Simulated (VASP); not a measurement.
A run of VASP 6.6.1 is set up as follows.

The input INCAR:

```
SYSTEM = AlGaN2
ALGO = Fast
EDIFF = 1E-5
ENCUT = 520
GGA = PE
ISIF = 2
ISMEAR = 0
LASPH = .True.
LCHARG = .False.
LREAL = Auto
LWAVE = .False.
NELM = 80
PREC = Normal
SIGMA = 0.05
```

The input KPOINTS:

```
k-points
0
Gamma
  6 6 2
  0 0 0
```

File POSCAR:

```
AlGaN2
1.0
    3.1724980000      0.0000000000      0.0000000000
   -1.5862490000      2.7474630000      0.0000000000
    0.0000000000      0.0000000000     10.2761500000
Al Ga N
2 2 4
Direct
    0.0000000000      0.0000000000      0.2464780000
    0.6666670000      0.3333330000      0.0036520000
    0.6666670000      0.3333330000      0.4972190000
    0.0000000000      0.0000000000      0.7540680000
    0.6666670000      0.3333330000      0.1893930000
    0.0000000000      0.0000000000      0.4321850000
    0.6666670000      0.3333330000      0.6898180000
    0.0000000000      0.0000000000      0.9473950000
```

Potentials or basis: VASP PAW PBE potentials, release 64 (Al, Ga_d, N).

Command:

```console
$ cat potpaw_PBE.64/Al/POTCAR potpaw_PBE.64/Ga_d/POTCAR potpaw_PBE.64/N/POTCAR > POTCAR
$ mpirun -np 1 vasp_std > vasp.out
```

Q: Estimate the largest force.

A: 0.021 eV/Å.

Q: Predict the band gap on the k mesh.

A: 2.59 eV, direct.

Q: Predict the pressure.

A: 0.1 GPa.

Forces in eV/Å, atoms in the order of the input:
```
Al   0.000  0.000  0.005
Al   0.000  0.000 -0.003
Ga   0.000  0.000 -0.021
Ga   0.000  0.000  0.016
N    0.000  0.000  0.002
N    0.000  0.000 -0.002
N    0.000  0.000  0.000
N    0.000  0.000  0.004
```

Expect the measured gap to be larger: semilocal functionals such as PBE lack the derivative discontinuity.

The PBE single point behind this (8 atoms in its input) took 21 s (wall time) on one MPI rank of AMD EPYC 9R45 (Zen 5). The host was shared, so the time is rough.

A second look at the settings:

The output of the VASP run above holds a warning:

```
You have a (more or less) 'small supercell' and for smaller cells
it is recommended to use the reciprocal-space projection scheme!
The real-space optimization is not efficient for small cells and it
is also less accurate ...
Therefore, set LREAL=.FALSE. in the INCAR file.
```

LREAL = Auto evaluates the projectors on a real-space grid. That approximation is meant to save time in large cells, and LREAL = .FALSE. avoids its error.

The run was repeated with this line in the INCAR, all else as before:

```
LREAL = .FALSE.
```

The warning no longer appears.

|  | first run | second run |
| --- | --- | --- |
| gap on the k mesh (eV) | 2.59 | 2.59 |
| largest force on an atom (eV/Å) | 0.021 | 0.004 |

Here the changes are small in absolute terms, which could only be known by checking.

Both runs used VASP 6.6.1, the later one in a build with local bug fixes. The second took 15 s on one core of an Intel Xeon 6975P-C, on a shared host.
